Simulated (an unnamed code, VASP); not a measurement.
# Two plane-wave programs on MgO

```xyz
2
Lattice="2.9380 0.0000 0.0000 -1.4690 2.5444 0.0000 0.0000 0.0000 2.5993" Properties=species:S:1:pos:R:3 pbc="T T T"
Mg    0.0000    0.0000    0.0000
O     0.0000    1.6963    1.2996
```

Change from the starting cell: strain +0.000 along x and y, -0.030 along z, atoms carried along.

Alike in both runs: task single point; functional LDA; k mesh 9 × 9 × 8; occupations gaussian, width 0.05 eV; no spin polarisation.

|  | VASP | unnamed code |
| --- | --- | --- |
| version | VASP 6.6.1 | unnamed code |
| potentials or method | VASP PAW LDA potentials, release 64 (Mg_sv, O), cutoff 600 eV | scalar-relativistic, plane waves, PAW |
| valence electrons in the cell | 16 | 16 |

```csv
,VASP,unnamed code,unnamed code less VASP
gap on the k mesh at the Fermi level (eV),3.00,2.97,-0.023
least direct gap on the mesh (eV),3.35,3.33,-0.023
```

LDA's correlation is that of Perdew and Zunger in VASP and of Perdew and Wang (1992) in the unnamed code.

Noted on VASP's run: the cutoff is short for stress, so the pressure is rough.

A closer look at the VASP input:

A setting needs another look in the VASP run above. ENCUT = 600 eV leaves little margin over the default cutoff (ENMAX) of the Mg_sv potential. An incomplete basis shows most in the stress, where it acts as a false pressure (Pulay stress), and so also in a relaxed cell. The usual choice for stresses is about 1.3 times the largest ENMAX.

The run was repeated with this line in the INCAR, all else as before:

```
ENCUT = 650
```

|  | first run | second run |
| --- | --- | --- |
| pressure (GPa) | -4.44 | -4.78 |
| gap on the k mesh (eV) | 3.00 | 2.99 |

With the change the pressure falls by 0.34 GPa. As far as this setting goes, the second run's values are the better ones. The other settings and the input cell are as before, and weren't tested.

Both runs used VASP 6.6.1, the later one in a build with local bug fixes that don't change this comparison.

The VASP run was launched with:

```sh
cat potpaw_LDA.64/Mg_sv/POTCAR potpaw_LDA.64/O/POTCAR > POTCAR
mpirun -np 1 vasp_std > vasp.out
```
